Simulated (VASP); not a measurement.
# MnPtS3 (Pm-3m) in VASP: notebook

Aim: see how the results for MnPtS3 move with the level of theory and the settings. Levels: PBE, PBEsol. Tasks: relaxation of cell and atoms.

Program: VASP 6.6.1. These are calculated values, not measurements. Logs are shortened: lines on timing, memory, paths and dates and some standing lists are left out, and cuts for length are marked.

## Step 1: The structure

It takes space group Pm-3m (No. 221, cubic). Conventional cell: a = 4.591 Å, b = 4.591 Å, c = 4.591 Å, α = 90.00°, β = 90.00°, γ = 90.00°. Mn (site symmetry m-3m) is surrounded by 12 S at 3.25 Å. Pt (site symmetry m-3m) is surrounded by 6 S at 2.30 Å. S (site symmetry 4/mmm) is surrounded by 2 Pt at 2.30 Å.

The cell was built by a generator and needn't be a form met in nature.

## Step 2: Relaxation of cell and atoms, PBE, collinear spin, ferromagnetic start

INCAR

```
SYSTEM = MnPtS3
PREC = Accurate
ENCUT = 600
EDIFF = 1E-6
ISMEAR = 0
SIGMA = 0.05
LREAL = .False.
LASPH = .True.
NELM = 120
ALGO = Normal
ISIF = 3
LWAVE = .False.
LCHARG = .False.
ISPIN = 2
MAGMOM = 4 0 0 0 0
LORBIT = 11
LMAXMIX = 4
GGA = PE
IBRION = 2
NSW = 60
EDIFFG = -0.02
```

KPOINTS

```
regular mesh
0
Gamma
  6 6 6
  0 0 0
```

POSCAR

```
MnPtS3
1.0
    4.5906928300      0.0000000000      0.0000000000
    0.0000000000      4.5906928300      0.0000000000
    0.0000000000      0.0000000000      4.5906928300
Mn Pt S
1 1 3
Direct
    0.0000000000      0.0000000000      0.0000000000
    0.5000000000      0.5000000000      0.5000000000
    0.0000000000      0.5000000000      0.5000000000
    0.5000000000      0.0000000000      0.5000000000
    0.5000000000      0.5000000000      0.0000000000
```

Potentials or basis: VASP PAW PBE potentials, release 64 (Mn_pv, Pt, S).

Run with:

```sh
$ cat potpaw_PBE.64/Mn_pv/POTCAR potpaw_PBE.64/Pt/POTCAR potpaw_PBE.64/S/POTCAR > POTCAR
$ mpirun -np 1 vasp_std > vasp.out
```

OUTCAR:

```text
SYSTEM = MnPtS3
   PREC = Accurate
   ENCUT = 600
   EDIFF = 1E-6
   ISMEAR = 0
   LREAL = .False.
   LASPH = .True.
   NELM = 120
   ISIF = 3
   ISPIN = 2
   LORBIT = 11
   GGA = PE
   IBRION = 2
   NSW = 60
   EDIFFG = -0.02

 ion  position               nearest neighbor table
   1  0.000  0.000  0.000-
   2  0.500  0.500  0.500-   3 2.30   4 2.30   5 2.30   5 2.30   4 2.30   3 2.30
   3  0.000  0.500  0.500-   2 2.30   2 2.30
   4  0.500  0.000  0.500-   2 2.30   2 2.30
   5  0.500  0.500  0.000-   2 2.30   2 2.30

  LATTYP: Found a simple cubic cell.
 ALAT       =     4.5906928300

  Lattice vectors:

 A1 = (   4.5906928300,   0.0000000000,   0.0000000000)
 A2 = (   0.0000000000,   4.5906928300,   0.0000000000)
 A3 = (   0.0000000000,   0.0000000000,   4.5906928300)

Analysis of symmetry for initial positions (statically):
=====================================================================
 Subroutine PRICEL returns:
 Original cell was already a primitive cell.

 Routine SETGRP: Setting up the symmetry group for a
 simple cubic supercell.

 Subroutine GETGRP returns: Found 48 space group operations
 (whereof 48 operations were pure point group operations)
 out of a pool of 48 trial point group operations.

The static configuration has the point symmetry O_h .

Analysis of symmetry for dynamics (positions and initial velocities):
=====================================================================
 Subroutine PRICEL returns:
 Original cell was already a primitive cell.

 Routine SETGRP: Setting up the symmetry group for a
 simple cubic supercell.

 Subroutine GETGRP returns: Found 48 space group operations
 (whereof 48 operations were pure point group operations)
 out of a pool of 48 trial point group operations.

The dynamic configuration has the point symmetry O_h .

Analysis of structural, dynamic, and magnetic symmetry:
=====================================================================
 Subroutine PRICEL returns:
 Original cell was already a primitive cell.

 Routine SETGRP: Setting up the symmetry group for a
 simple cubic supercell.

 Subroutine GETGRP returns: Found 48 space group operations
 (whereof 48 operations were pure point group operations)
 out of a pool of 48 trial point group operations.

The overall configuration has the point symmetry O_h .

 Subroutine INISYM returns: Found 48 space group operations
 (whereof 48 operations are pure point group operations),
 and found     1 'primitive' translations

----------------------------------------------------------------------------------------

                                     Primitive cell

  volume of cell :      96.7464

  direct lattice vectors                    reciprocal lattice vectors
     4.590692830  0.000000000  0.000000000     0.217832043  0.000000000  0.000000000
     0.000000000  4.590692830  0.000000000     0.000000000  0.217832043  0.000000000
     0.000000000  0.000000000  4.590692830     0.000000000  0.000000000  0.217832043

  length of vectors
     4.590692830  4.590692830  4.590692830     0.217832043  0.217832043  0.217832043

  position of ions in fractional coordinates (direct lattice)
     0.000000000  0.000000000  0.000000000
     0.500000000  0.500000000  0.500000000
     0.000000000  0.500000000  0.500000000
     0.500000000  0.000000000  0.500000000
     0.500000000  0.500000000  0.000000000

  ion indices of the primitive-cell ions
   primitive index   ion index
                 1           1
                 2           2
                 3           3
                 4           4
                 5           5

----------------------------------------------------------------------------------------

 KPOINTS: regular mesh

Automatic generation of k-mesh.
 Grid dimensions read from file:
 generate k-points for:    6    6    6

 Generating k-lattice:

  Cartesian coordinates                     Fractional coordinates (reciprocal lattice)
     0.036305341  0.000000000  0.000000000     0.166666667  0.000000000  0.000000000
     0.000000000  0.036305341  0.000000000     0.000000000  0.166666667  0.000000000
     0.000000000  0.000000000  0.036305341     0.000000000  0.000000000  0.166666667

  Length of vectors
     0.036305341  0.036305341  0.036305341

  Shift w.r.t. Gamma in fractional coordinates (k-lattice)
     0.000000000  0.000000000  0.000000000

 Subroutine IBZKPT returns following result:
 ===========================================

 Found     20 irreducible k-points:

 Following reciprocal coordinates:
            Coordinates               Weight
  0.000000  0.000000  0.000000      1.000000
  0.166667  0.000000  0.000000      6.000000
  0.333333  0.000000  0.000000      6.000000
  0.500000  0.000000  0.000000      3.000000
  0.166667  0.166667  0.000000     12.000000
  0.333333  0.166667  0.000000     24.000000
[... 12 lines left out ...]
  0.500000  0.500000  0.333333      6.000000
  0.500000  0.500000  0.500000      1.000000
   k-points           NKPTS =     20   k-points in BZ     NKDIM =     20   number of bands    NBANDS=     26
   number of dos      NEDOS =    301   number of ions     NIONS =      5
   total plane-waves  NPLWV =  64000
   dimension x,y,z NGX =    40 NGY =   40 NGZ =   40
   dimension x,y,z NGXF=    80 NGYF=   80 NGZF=   80
   ions per type =               1   1   3
   NGX,Y,Z   is equivalent  to a cutoff of  14.49, 14.49, 14.49 a.u.
   NGXF,Y,Z  is equivalent  to a cutoff of  28.97, 28.97, 28.97 a.u.
 SYSTEM =  MnPtS3
   PREC   = accura    normal or accurate (medium, high low for compatibility)
   ISTART =      0    job   : 0-new  1-cont  2-samecut
   ICHARG =      2    charge: 1-file 2-atom 10-const
   ISPIN  =      2    spin polarized calculation?
   LNONCOLLINEAR =      F non collinear calculations
   LSORBIT =      F    spin-orbit coupling
   LASPH  =      T    aspherical Exc in radial PAW
   ENCUT  =  600.0 eV  44.10 Ry    6.64 a.u.   9.17  9.17  9.17*2*pi/ulx,y,z
   NELM   =    120;   NELMIN=  2; NELMDL= -5     # of ELM steps
   EDIFF  = 0.1E-05   stopping-criterion for ELM
   LREAL  =      F    real-space projection
   EDIFFG = -.2E-01   stopping-criterion for IOM
   NSW    =     60    number of steps for IOM
   IBRION =      2    ionic relax: 0-MD 1-quasi-New 2-CG
   NFREE  =      1    steps in history (QN), initial steepest desc. (CG)
   ISIF   =      3    stress and relaxation
   ISYM   =      2    0-nonsym 1-usesym 2-fastsym
   POTIM  = 0.5000    time-step for ionic-motion
   TEBEG  =    0.0;   TEEND  =   0.0 temperature during run
   PSTRESS=    0.0 pullay stress
   NELECT =      41.0000    total number of electrons
   NUPDOWN=      -1.0000    fix difference up-down
   EMIN   =  10.00;   EMAX   =-10.00  energy-range for DOS
   EFERMI =   0.00;   METHOD = LEGACY
   ISMEAR =     0;   SIGMA  =   0.05  broadening in eV -4-tet -1-fermi 0-gaus
   EFERMI_NEDOS =   21; number of points for ismear=-14 and -15
   IALGO  =     38    algorithm
   IMIX   =      4    mixing-type and parameters
     AMIX     =   0.40;   BMIX     =  1.00
     AMIX_MAG =   1.60;   BMIX_MAG =  1.00
  volume/ion in A,a.u.               =      19.35       130.58
  Fermi-wavevector in a.u.,A,eV,Ry     =   1.229677  2.323753 20.573460  1.512107
  Thomas-Fermi vector in A             =   2.364555
   LORBIT       =     11    0 simple, 1 ext, 2 COOP (PROOUT), +10 PAW based schemes
   GGA     = PE    functional components
   LHFCALC =     F    Hartree Fock is set to
   AEXX    =    0.0000 exact exchange contribution
   IVDW    =     0    specifies the selected vdW correction
   LEPSILON=     F    determine dielectric tensor
   LRPA    =     F    only Hartree local field effects (RPA)
 conjugate gradient relaxation of ions
 spin polarized calculation
 Gauss-broadening in eV      SIGMA  =   0.05
  energy-cutoff  :      600.00
  volume of cell :       96.75
 maximum number of plane-waves:      3253
 NGX is ok and might be reduce to    40
   NGX = 19   NGY = 19   NGZ = 19

--------------------------------------- Ionic step        1  -------------------------------------------

 number of electron      40.9999988 magnetization       4.3713627

 Free energy of the ion-electron system (eV)
  ---------------------------------------------------
  ext. energy  EPLUGINS =         0.00000000
  ---------------------------------------------------
  free energy    TOTEN  =       -24.58633153 eV

  energy without entropy =      -24.58237196  energy(sigma->0) =      -24.58435174

 E-fermi :   5.6225     XC(G=0): -10.3403

 val. band max:        5.6118414664   @ k =   0.3333   0.3333   0.0000
 cond. band min:       5.6297492070   @ k =   0.3333   0.3333   0.3333
 fundamental gap:      0.0179077406
 Fermi energy:         5.6225121120

 spin component 1

 k-point     1 :       0.0000    0.0000    0.0000
  band No.  band energies     occupation
      1     -45.1956      1.00000
      2     -45.1956      1.00000
      3     -45.1956      1.00000
      4      -8.8314      1.00000
      5      -6.8766      1.00000
      6      -6.8766      1.00000
[... 18 lines left out ...]
     25       4.9629      1.00000
     26       4.9629      1.00000
[... 2406 lines left out ...]
 POSITION                                       TOTAL-FORCE (eV/Angst)
 -----------------------------------------------------------------------------------
      0.00000      0.00000      0.00000        -0.000000      0.000000      0.000000
      2.35340      2.35340      2.35340        -0.000000      0.000000      0.000000
      0.00000      2.35340      2.35340        -0.000000     -0.000000      0.000000
      2.35340      0.00000      2.35340         0.000000     -0.000000      0.000000
      2.35340      2.35340     -0.00000         0.000000     -0.000000      0.000000
 -----------------------------------------------------------------------------------
    total drift:                                0.000000     -0.000000     -0.000000

  FREE ENERGIE OF THE ION-ELECTRON SYSTEM (eV)
  ---------------------------------------------------
  free  energy   TOTEN  =       -24.7689126536 eV

  energy  without entropy=      -24.7635905194  energy(sigma->0) =      -24.76625159

--------------------------------------- Ionic step        4  -------------------------------------------

 number of electron      41.0000015 magnetization      -4.3159833

 Free energy of the ion-electron system (eV)
  ---------------------------------------------------
  ext. energy  EPLUGINS =         0.00000000
  ---------------------------------------------------
  free energy    TOTEN  =       -24.76926758 eV

  energy without entropy =      -24.76389610  energy(sigma->0) =      -24.76658184

 E-fermi :   4.7508     XC(G=0):  -9.9753

 val. band max:        4.7392697959   @ k =   0.5000   0.1667   0.0000
 cond. band min:       4.7565350749   @ k =   0.1667   0.0000   0.0000
 fundamental gap:      0.0172652790
 Fermi energy:         4.7508427310

 spin component 1

 k-point     1 :       0.0000    0.0000    0.0000
  band No.  band energies     occupation
      1     -41.4238      1.00000
      2     -41.4238      1.00000
      3     -41.4238      1.00000
      4      -9.2282      1.00000
      5      -7.4922      1.00000
      6      -7.4922      1.00000
[... 18 lines left out ...]
     25       5.8297      0.00000
     26       5.8297      0.00000
[... 1145 lines left out ...]
 VOLUME and BASIS-vectors are now :
 -----------------------------------------------------------------------------
  energy-cutoff  :      600.00
  volume of cell :      104.53
      direct lattice vectors                 reciprocal lattice vectors
     4.710633564  0.000000000  0.000000000     0.212285670 -0.000000000 -0.000000000
     0.000000000  4.710633564 -0.000000000    -0.000000000  0.212285670  0.000000000
     0.000000000 -0.000000000  4.710633564    -0.000000000  0.000000000  0.212285670

 POSITION                                       TOTAL-FORCE (eV/Angst)
 -----------------------------------------------------------------------------------
      0.00000      0.00000      0.00000        -0.000000      0.000000      0.000000
      2.35532      2.35532      2.35532        -0.000000      0.000000      0.000000
      0.00000      2.35532      2.35532         0.000000     -0.000000      0.000000
      2.35532      0.00000      2.35532         0.000000     -0.000000      0.000000
      2.35532      2.35532     -0.00000         0.000000     -0.000000      0.000000
 -----------------------------------------------------------------------------------
    total drift:                               -0.000000     -0.000000     -0.000000

  FREE ENERGIE OF THE ION-ELECTRON SYSTEM (eV)
  ---------------------------------------------------
  free  energy   TOTEN  =       -24.7692675826 eV

  energy  without entropy=      -24.7638961050  energy(sigma->0) =      -24.76658184

 reached required accuracy - stopping structural energy minimisation

 total charge

# of ion       s       p       d       tot
------------------------------------------
    1        0.164   6.037   4.872  11.073
    2        0.655   0.651   8.160   9.466
    3        1.366   2.272   0.000   3.638
    4        1.366   2.272   0.000   3.638
    5        1.366   2.272   0.000   3.638
--------------------------------------------------
tot          4.917  13.505  13.031  31.453

 magnetization (x)

# of ion       s       p       d       tot
------------------------------------------
    1       -0.067  -0.015  -4.402  -4.484
    2        0.005  -0.006   0.101   0.100
    3       -0.000   0.086   0.000   0.086
    4       -0.000   0.086   0.000   0.086
    5       -0.000   0.086   0.000   0.086
--------------------------------------------------
tot         -0.062   0.239  -4.302  -4.125
```

Wall time 5.9 min (1 thread of Intel Xeon 6975P-C (Granite Rapids), shared host); peak memory 0.37 GiB.

Results:

- Free energy: -24.7693 eV
- Relaxed volume: 20.91 Å³/atom
- Relaxed cell: a = 4.711 Å, b = 4.711 Å, c = 4.711 Å, α = 90.00°, β = 90.00°, γ = 90.00°
- Space group after relaxing (to 0.05 Å): Pm-3m (No. 221)
- Energy gained by relaxing: 36.6 meV/atom
- Ionic steps: 4
- Pressure after relaxing: 0.1 GPa
- Net moment: -4.32 μB per cell
- Site moments: Mn -4.48; Pt +0.10; S +0.09 μB
- Valence electrons inside the program's atomic spheres: Mn 11.07; Pt 9.47; S 3.64

Step by step:
```tsv
step	energy change (eV)	largest force (eV/Å)	pressure (GPa)	volume (Å³)
1	0.0000	0.0000	8.00	96.75
2	2.7761	0.0000	-5.89	110.92
3	-0.1826	0.0000	0.26	104.27
4	-0.1829	0.0000	0.15	104.53
```

Final structure:
```yaml
crystal:
  lattice:
    - [4.71063, 0.00000, 0.00000]
    - [0.00000, 4.71063, 0.00000]
    - [0.00000, 0.00000, 4.71063]
  atoms:
    - { symbol: Mn, position: [0.00000, 0.00000, 0.00000] }
    - { symbol: Pt, position: [0.50000, 0.50000, 0.50000] }
    - { symbol: S, position: [0.00000, 0.50000, 0.50000] }
    - { symbol: S, position: [0.50000, 0.00000, 0.50000] }
    - { symbol: S, position: [0.50000, 0.50000, 0.00000] }
```

Caveat: the bands computed are all filled at some k points, so no gap is given; a cell with one magnetic atom can't hold antiferromagnetic order, which such compounds often take. Spin-orbit coupling is left out, which matters for the levels of Pt.

## Step 3: Relaxation of cell and atoms, PBEsol, collinear spin, ferromagnetic start

INCAR

```
PREC = Accurate ; ENCUT = 600
EDIFF = 1E-7 ; ISMEAR = 0
SIGMA = 0.05 ; LREAL = False
LASPH = True ; NELM = 100
ALGO = Normal ; ISIF = 3
LWAVE = False ; LCHARG = False
ISPIN = 2 ; MAGMOM = 4 0 0 0 0
LORBIT = 11 ; LMAXMIX = 4
GGA = PS ; IBRION = 2
NSW = 40 ; EDIFFG = -0.01
```

KPOINTS

```
regular mesh
0
Gamma
  6 6 6
```

POSCAR is that of step 2.

Potentials or basis: VASP PAW PBE potentials, release 64 (Mn_pv, Pt, S).

Run with:

```sh
$ cat potpaw_PBE.64/Mn_pv/POTCAR potpaw_PBE.64/Pt/POTCAR potpaw_PBE.64/S/POTCAR > POTCAR
$ mpirun -np 1 vasp_std > vasp.out
```

It took 3.3 min on 1 thread of Intel Xeon 6975P-C (Granite Rapids), shared host; peak memory 0.36 GiB.

The run converged. Its results:

```
Free energy                                           : -26.9898 eV
Relaxed volume                                        : 20.10 Å³/atom
Relaxed cell                                          : a = 4.649 Å, b = 4.649 Å, c = 4.649 Å, α = 90.00°, β = 90.00°, γ = 90.00°
Space group after relaxing (to 0.05 Å)                : Pm-3m (No. 221)
Energy gained by relaxing                             : 9.0 meV/atom
Ionic steps                                           : 3
Pressure after relaxing                               : 0.0 GPa
Net moment                                            : 4.34 μB per cell
Site moments                                          : Mn +4.46; Pt -0.09; S -0.08 μB
Valence electrons inside the program's atomic spheres : Mn 11.08; Pt 9.59; S 3.62
```

The path:
| step | energy change (eV) | largest force (eV/Å) | pressure (GPa) | volume (Å³) |
| --- | --- | --- | --- | --- |
| 1 | 0.0000 | 0.0000 | 3.99 | 96.75 |
| 2 | -0.0174 | 0.0000 | -2.70 | 103.64 |
| 3 | -0.0450 | 0.0000 | 0.00 | 100.51 |

Final structure:
```
Mn Pt S
1.0
     4.64942    0.00000    0.00000
     0.00000    4.64942    0.00000
     0.00000    0.00000    4.64942
Mn Pt S
1 1 3
Direct
  0.00000 0.00000 0.00000
  0.50000 0.50000 0.50000
  0.00000 0.50000 0.50000
  0.50000 0.00000 0.50000
  0.50000 0.50000 0.00000
```

Levels at points of the mesh, in eV from the Fermi level:
Spin up:
```
           k point  band 20  band 21  band 22  band 23  band 24  band 25  band 26
(0.00, 0.00, 0.00)    -1.06    -1.06    -1.06    -0.77    -0.63    -0.63    -0.63
(0.50, 0.00, 0.00)    -1.13    -0.48    -0.48    -0.10    -0.10     0.09     2.56
(0.50, 0.50, 0.00)    -1.37    -0.96     0.27     0.27     0.58     2.56     4.01
(0.50, 0.50, 0.50)    -0.87    -0.59     0.52     0.52     0.52     5.41     5.41
```
Spin down:
| k point | band 15 | band 16 | band 17 | band 18 | band 19 | band 20 | band 21 | band 22 |
| --- | --- | --- | --- | --- | --- | --- | --- | --- |
| (0.00, 0.00, 0.00) | -1.21 | -1.21 | -1.21 | -0.68 | -0.68 | -0.68 | 0.26 | 1.05 |
| (0.50, 0.00, 0.00) | -2.02 | -0.97 | -0.97 | -0.18 | -0.18 | 0.06 | 1.12 | 1.26 |
| (0.50, 0.50, 0.00) | -1.26 | -1.08 | -0.37 | -0.37 | 0.11 | 1.27 | 1.28 | 1.64 |
| (0.50, 0.50, 0.50) | -0.88 | 0.36 | 0.36 | 0.36 | 0.74 | 1.20 | 1.20 | 1.20 |

Caveat: the bands computed are all filled at some k points, so no gap is given; the PAW data sets were made with another functional, which shifts forces and pressure a little; a cell with one magnetic atom can't hold antiferromagnetic order, which such compounds often take.

A second look at the settings:

There is a warning in the output of one of the VASP runs behind these results (MnPtS3, PBEsol, 6×6×6 mesh):

```
Your highest band is occupied at some k-points! Unless you are
performing a calculation for an insulator or semiconductor, without
unoccupied bands, you have included TOO FEW BANDS!! Please increase
the parameter NBANDS in file INCAR to ensure that the highest band
is unoccupied at all k-points. It is always recommended to include
a few unoccupied bands to accelerate the convergence of
molecular-dynamics runs (even for insulators or semiconductors),
since the presence of unoccupied bands improves wavefunction
prediction and helps to suppress 'band-crossings'.
```

With 26 bands the highest one wasn't always empty. A run without an empty band can't tell whether further states should be occupied, and if they should, its results are off.

The run was repeated with this line in the INCAR, and nothing else changed:

```
NBANDS = 37
```

The warning no longer appears.

|  | first run | second run |
| --- | --- | --- |
| energy per atom, σ → 0 (eV) | -5.3975 | -5.3975 |
| relaxed volume per atom (Å³) | 20.10 | 20.10 |
| relaxed length of the first cell vector (Å) | 4.649 | 4.650 |
| size of the cell's net moment (μB) | 4.34 | 4.34 |

Here the values hardly move, which could only be known by checking.

Both runs used VASP 6.6.1, the later one in a build with local bug fixes. The second took 8.3 min on one core of an Intel Xeon Platinum 8375C, on a shared host.
